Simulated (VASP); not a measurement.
# MgCdO (P4/mmm) in VASP: single point with PBE

Aim: the single point of MgCdO with PBE.

All numbers are computed with VASP 6.6.1; they aren't measurements. Logs are shortened: lines on timing, memory, paths and dates and some standing lists are left out, and cuts for length are marked.

## (1) The cell of the first run

The structure is tetragonal, space group P4/mmm (No. 123). The conventional cell has a = 3.166 Å, b = 3.166 Å, c = 6.889 Å, α = 90.00°, β = 90.00°, γ = 90.00°. Within 4.2 Å of Mg (site symmetry 4/mmm) lie 4 Mg at 3.17 Å and 2 Cd at 3.44 Å and 8 O at 4.11 Å. Within 3.0 Å of Cd (site symmetry 4/mmm) lie 4 O at 2.24 Å. Within 3.0 Å of O (site symmetry 4/mmm) lie 4 Cd at 2.24 Å.

The cell was generated, and may not be a known phase.

## (2) Single point, PBE

The input, INCAR:

```
  ALGO = Normal
  EDIFF = 1E-6
  ENCUT = 600
  GGA = PE
  GGA_COMPAT = False
  ISIF = 2
  ISMEAR = 0
  LASPH = True
  LCHARG = False
  LREAL = False
  LWAVE = False
  NBANDS = 25
  NELM = 120
  PREC = Accurate
  SIGMA = 0.1
```

The input, KPOINTS:

```
k-points
0
Gamma
  14 14 8
```

The input, POSCAR:

```
MgCdO
1.0
    3.1662189195      0.0000000000      0.0000000000
    0.0000000000      3.1662189195      0.0000000000
    0.0000000000      0.0000000000      6.8890454775
Mg Cd O
1 1 1
Direct
    0.0000000000      0.0000000000      0.5000000000
    0.0000000000      0.0000000000      0.0000000000
    0.5000000000      0.5000000000      0.0000000000
```

Potentials or basis: VASP PAW PBE potentials, release 64 (Mg_sv, Cd_sv_GW, O).

Run with:

```bash
$ cat potpaw_PBE.64/Mg_sv/POTCAR potpaw_PBE.64/Cd_sv_GW/POTCAR potpaw_PBE.64/O/POTCAR > POTCAR
$ mpirun -np 1 vasp_std > vasp.out
```

OUTCAR:

```text
EDIFF = 1E-6
   ENCUT = 600
   GGA = PE
   ISIF = 2
   ISMEAR = 0
   LASPH = True
   LREAL = False
   NELM = 120
   PREC = Accurate

 ion  position               nearest neighbor table
   1  0.000  0.000  0.500-
   2  0.000  0.000  0.000-   3 2.24   3 2.24   3 2.24   3 2.24
   3  0.500  0.500  0.000-   2 2.24   2 2.24   2 2.24   2 2.24

  LATTYP: Found a simple tetragonal cell.
 ALAT       =     3.1662189195
 C/A-ratio  =     2.1757956896

  Lattice vectors:

 A1 = (   3.1662189195,   0.0000000000,   0.0000000000)
 A2 = (   0.0000000000,   3.1662189195,   0.0000000000)
 A3 = (   0.0000000000,   0.0000000000,   6.8890454775)

Analysis of symmetry for initial positions (statically):
=====================================================================
 Subroutine PRICEL returns:
 Original cell was already a primitive cell.

 Routine SETGRP: Setting up the symmetry group for a
 simple tetragonal supercell.

 Subroutine GETGRP returns: Found 16 space group operations
 (whereof 16 operations were pure point group operations)
 out of a pool of 16 trial point group operations.

The static configuration has the point symmetry D_4h.

Analysis of symmetry for dynamics (positions and initial velocities):
=====================================================================
 Subroutine PRICEL returns:
 Original cell was already a primitive cell.

 Routine SETGRP: Setting up the symmetry group for a
 simple tetragonal supercell.

 Subroutine GETGRP returns: Found 16 space group operations
 (whereof 16 operations were pure point group operations)
 out of a pool of 16 trial point group operations.

The dynamic configuration has the point symmetry D_4h.

 Subroutine INISYM returns: Found 16 space group operations
 (whereof 16 operations are pure point group operations),
 and found     1 'primitive' translations

----------------------------------------------------------------------------------------

                                     Primitive cell

  volume of cell :      69.0623

  direct lattice vectors                    reciprocal lattice vectors
     3.166218919  0.000000000  0.000000000     0.315834131  0.000000000  0.000000000
     0.000000000  3.166218919  0.000000000     0.000000000  0.315834131  0.000000000
     0.000000000  0.000000000  6.889045477     0.000000000  0.000000000  0.145157991

  length of vectors
     3.166218919  3.166218919  6.889045477     0.315834131  0.315834131  0.145157991

  position of ions in fractional coordinates (direct lattice)
     0.000000000  0.000000000  0.500000000
     0.000000000  0.000000000  0.000000000
     0.500000000  0.500000000  0.000000000

  ion indices of the primitive-cell ions
   primitive index   ion index
                 1           1
                 2           2
                 3           3

----------------------------------------------------------------------------------------

 KPOINTS: k-points

Automatic generation of k-mesh.
 Grid dimensions read from file:
 generate k-points for:   14   14    8

 Generating k-lattice:

  Cartesian coordinates                     Fractional coordinates (reciprocal lattice)
     0.022559581  0.000000000  0.000000000     0.071428571  0.000000000  0.000000000
     0.000000000  0.022559581  0.000000000     0.000000000  0.071428571  0.000000000
     0.000000000  0.000000000  0.018144749     0.000000000  0.000000000  0.125000000

  Length of vectors
     0.022559581  0.022559581  0.018144749

  Shift w.r.t. Gamma in fractional coordinates (k-lattice)
     0.000000000  0.000000000  0.000000000

 Subroutine IBZKPT returns following result:
 ===========================================

 Found    180 irreducible k-points:

 Following reciprocal coordinates:
            Coordinates               Weight
  0.000000  0.000000  0.000000      1.000000
  0.071429  0.000000  0.000000      4.000000
  0.142857  0.000000  0.000000      4.000000
  0.214286  0.000000  0.000000      4.000000
  0.285714  0.000000  0.000000      4.000000
  0.357143  0.000000  0.000000      4.000000
[... 16 lines left out ...]
  0.285714  0.214286  0.000000      8.000000
  0.357143  0.214286  0.000000      8.000000
 [... further k-points ...]
   k-points           NKPTS =    180   k-points in BZ     NKDIM =    180   number of bands    NBANDS=     25
   number of dos      NEDOS =    301   number of ions     NIONS =      3
   total plane-waves  NPLWV =  43904
   dimension x,y,z NGX =    28 NGY =   28 NGZ =   56
   dimension x,y,z NGXF=    56 NGYF=   56 NGZF=  112
   ions per type =               1   1   1
   NGX,Y,Z   is equivalent  to a cutoff of  14.70, 14.70, 13.51 a.u.
   NGXF,Y,Z  is equivalent  to a cutoff of  29.40, 29.40, 27.03 a.u.
 SYSTEM =  unknown system
   PREC   = accura    normal or accurate (medium, high low for compatibility)
   ISTART =      0    job   : 0-new  1-cont  2-samecut
   ICHARG =      2    charge: 1-file 2-atom 10-const
   ISPIN  =      1    spin polarized calculation?
   LNONCOLLINEAR =      F non collinear calculations
   LSORBIT =      F    spin-orbit coupling
   LASPH  =      T    aspherical Exc in radial PAW
   ENCUT  =  600.0 eV  44.10 Ry    6.64 a.u.   6.32  6.32 13.76*2*pi/ulx,y,z
   NELM   =    120;   NELMIN=  2; NELMDL= -5     # of ELM steps
   EDIFF  = 0.1E-05   stopping-criterion for ELM
   LREAL  =      F    real-space projection
   EDIFFG = 0.1E-04   stopping-criterion for IOM
   NSW    =      0    number of steps for IOM
   IBRION =     -1    ionic relax: 0-MD 1-quasi-New 2-CG
   NFREE  =      0    steps in history (QN), initial steepest desc. (CG)
   ISIF   =      2    stress and relaxation
   ISYM   =      2    0-nonsym 1-usesym 2-fastsym
   POTIM  = 0.5000    time-step for ionic-motion
   TEBEG  =    0.0;   TEEND  =   0.0 temperature during run
   PSTRESS=    0.0 pullay stress
   NELECT =      36.0000    total number of electrons
   NUPDOWN=      -1.0000    fix difference up-down
   EMIN   =  10.00;   EMAX   =-10.00  energy-range for DOS
   EFERMI =   0.00;   METHOD = LEGACY
   ISMEAR =     0;   SIGMA  =   0.10  broadening in eV -4-tet -1-fermi 0-gaus
   EFERMI_NEDOS =   21; number of points for ismear=-14 and -15
   IALGO  =     38    algorithm
   IMIX   =      4    mixing-type and parameters
     AMIX     =   0.40;   BMIX     =  1.00
     AMIX_MAG =   1.60;   BMIX_MAG =  1.00
  volume/ion in A,a.u.               =      23.02       155.35
  Fermi-wavevector in a.u.,A,eV,Ry     =   1.317535  2.489779 23.618317  1.735897
  Thomas-Fermi vector in A             =   2.447569
   LORBIT       =      0    0 simple, 1 ext, 2 COOP (PROOUT), +10 PAW based schemes
   GGA     = PE    functional components
   LHFCALC =     F    Hartree Fock is set to
   AEXX    =    0.0000 exact exchange contribution
   IVDW    =     0    specifies the selected vdW correction
   LEPSILON=     F    determine dielectric tensor
   LRPA    =     F    only Hartree local field effects (RPA)
 non-spin polarized calculation
 Gauss-broadening in eV      SIGMA  =   0.10
  energy-cutoff  :      600.00
  volume of cell :       69.06
 maximum number of plane-waves:      2330
 NGX is ok and might be reduce to    28
   NGX = 13   NGY = 13   NGZ = 27

 number of electron      35.9999975 magnetization

 Free energy of the ion-electron system (eV)
  ---------------------------------------------------
  ext. energy  EPLUGINS =         0.00000000
  ---------------------------------------------------
  free energy    TOTEN  =        -8.17760861 eV

  energy without entropy =       -8.17449379  energy(sigma->0) =       -8.17605120

 E-fermi :   2.2140     XC(G=0):  -8.7233

 val. band max:        2.2023424400   @ k =   0.1429   0.0714   0.2500
 cond. band min:       2.2194948030   @ k =   0.5000   0.1429   0.5000
 fundamental gap:      0.0171523631
 Fermi energy:         2.2140005183

 k-point     1 :       0.0000    0.0000    0.0000
  band No.  band energies     occupation
      1     -99.7213      2.00000
      2     -74.3654      2.00000
      3     -60.9723      2.00000
      4     -60.7028      2.00000
      5     -60.7028      2.00000
      6     -41.1688      2.00000
[... 17 lines left out ...]
     24      11.7127      0.00000
     25      11.7127      0.00000

 k-point     2 :       0.0714    0.0000    0.0000
  band No.  band energies     occupation
      1     -99.7212      2.00000
      2     -74.3654      2.00000
      3     -60.9722      2.00000
      4     -60.7036      2.00000
      5     -60.7027      2.00000
      6     -41.1687      2.00000
[... 17 lines left out ...]
     24      11.7730      0.00000
     25      12.2741      0.00000

 k-point     3 :       0.1429    0.0000    0.0000
  band No.  band energies     occupation
      1     -99.7211      2.00000
      2     -74.3652      2.00000
      3     -60.9720      2.00000
      4     -60.7060      2.00000
      5     -60.7025      2.00000
      6     -41.1685      2.00000
[... 17 lines left out ...]
     24      11.9531      0.00000
     25      12.7833      0.00000

 k-point     4 :       0.2143    0.0000    0.0000
  band No.  band energies     occupation
      1     -99.7210      2.00000
      2     -74.3650      2.00000
      3     -60.9718      2.00000
      4     -60.7095      2.00000
      5     -60.7022      2.00000
      6     -41.1682      2.00000
[... 17 lines left out ...]
     24      11.9602      0.00000
     25      12.1150      0.00000
[... 477 lines left out ...]
 k-point    22 :       0.2143    0.2143    0.0000
  band No.  band energies     occupation
      1     -99.7207      2.00000
      2     -74.3646      2.00000
      3     -60.9713      2.00000
      4     -60.7089      2.00000
      5     -60.7087      2.00000
      6     -41.1676      2.00000
[... 17 lines left out ...]
     24      11.1534      0.00000
     25      12.0183      0.00000

 k-point    23 :       0.2857    0.2143    0.0000
  band No.  band energies     occupation
      1     -99.7205      2.00000
      2     -74.3644      2.00000
      3     -60.9711      2.00000
      4     -60.7125      2.00000
      5     -60.7084      2.00000
      6     -41.1673      2.00000
[... 17 lines left out ...]
     24      11.1019      0.00000
     25      11.1944      0.00000

 k-point    24 :       0.3571    0.2143    0.0000
  band No.  band energies     occupation
      1     -99.7203      2.00000
      2     -74.3642      2.00000
      3     -60.9708      2.00000
      4     -60.7159      2.00000
      5     -60.7081      2.00000
      6     -41.1669      2.00000
[... 17 lines left out ...]
     24      10.0639      0.00000
     25      11.7003      0.00000

 [... further k-points ...]
[... 5 lines left out ...]
  --------------------------------------------------------------------------------------
  -------------------------------------------------------------------------------------
  Total       -0.1581945     -0.1581945     -0.1737959      0.0000000     -0.0000000     -0.0000000
  in kB       -3.6699579     -3.6699579     -4.0318938      0.0000000     -0.0000000     -0.0000000
  external PRESSURE =      -3.7906032 kB  Pullay stress =       0.0000000 kB

 VOLUME and BASIS-vectors are now :
 -----------------------------------------------------------------------------
  energy-cutoff  :      600.00
  volume of cell :       69.06
      direct lattice vectors                 reciprocal lattice vectors
     3.166218919  0.000000000  0.000000000     0.315834131  0.000000000  0.000000000
     0.000000000  3.166218919  0.000000000     0.000000000  0.315834131  0.000000000
     0.000000000  0.000000000  6.889045477     0.000000000  0.000000000  0.145157991

 POSITION                                       TOTAL-FORCE (eV/Angst)
 -----------------------------------------------------------------------------------
      0.00000      0.00000      3.44452         0.000000      0.000000      0.000000
      0.00000      0.00000      0.00000         0.000000      0.000000      0.000000
      1.58311      1.58311      0.00000         0.000000      0.000000      0.000000
 -----------------------------------------------------------------------------------
    total drift:                               -0.000000      0.000000     -0.000000

  FREE ENERGIE OF THE ION-ELECTRON SYSTEM (eV)
  ---------------------------------------------------
  free  energy   TOTEN  =        -8.1776086067 eV

  energy  without entropy=       -8.1744937866  energy(sigma->0) =       -8.17605120
```

Wall time 5.4 min (1 thread of Intel Xeon Platinum 8259CL at 2.50GHz (Skylake/Cascade Lake), shared host); peak memory 0.56 GiB.

Results:

- Free energy: -8.1776 eV
- Pressure: -0.4 GPa
- Band gap on the k mesh: zero (bands 18 and 19 overlap by 3.64 eV)

Levels at points of the mesh, in eV from the Fermi level:
| k point | band 14 | band 15 | band 16 | band 17 | band 18 | band 19 | band 20 | band 21 | band 22 | band 23 |
| --- | --- | --- | --- | --- | --- | --- | --- | --- | --- | --- |
| (0.00, 0.00, 0.00) | -7.52 | -4.44 | -3.74 | -2.80 | -2.80 | -0.08 | 0.76 | 8.38 | 8.39 | 8.84 |
| (0.50, 0.00, 0.00) | -7.71 | -4.87 | -1.93 | -0.62 | -0.59 | -0.56 | 1.42 | 4.91 | 5.16 | 5.32 |
| (0.50, 0.50, 0.00) | -6.73 | -4.59 | -4.59 | -2.10 | 1.47 | 2.25 | 2.25 | 3.80 | 4.25 | 5.24 |
| (0.00, 0.00, 0.50) | -7.52 | -4.96 | -2.80 | -2.80 | -2.55 | -1.73 | 3.31 | 4.20 | 8.39 | 9.58 |
| (0.50, 0.00, 0.50) | -7.71 | -4.82 | -2.06 | -1.20 | -0.56 | -0.22 | 2.79 | 3.25 | 4.83 | 7.56 |
| (0.50, 0.50, 0.50) | -6.73 | -4.58 | -4.58 | -2.11 | 1.91 | 2.24 | 2.24 | 2.65 | 3.97 | 6.44 |

Caveat: the cutoff is under 1.25 times the usual one of these potentials, so pressure, stress and relaxed cells hold a basis-set (Pulay) error.

The «fundamental gap» in VASP's log is the distance between the sampled levels on either side of the Fermi energy, which even a metal has on a finite mesh.

A second look at the settings:

A setting needs another look in the VASP run above. ENCUT = 600 eV leaves little margin over the default cutoff (ENMAX) of the Mg_sv potential. An incomplete basis shows most in the stress, where it acts as a false pressure (Pulay stress), and so also in a relaxed cell. The usual choice for stresses is about 1.3 times the largest ENMAX.

The run was repeated with this line in the INCAR, all else as before:

```
ENCUT = 650
```

|  | first run | second run |
| --- | --- | --- |
| pressure (GPa) | -0.38 | -0.30 |

Here the changes are small in absolute terms, which could only be known by checking.

Both runs used VASP 6.6.1, the later one in a build with local bug fixes that don't change this comparison. The second took 154 s on one core of an Intel Xeon 6975P-C, on a shared host.
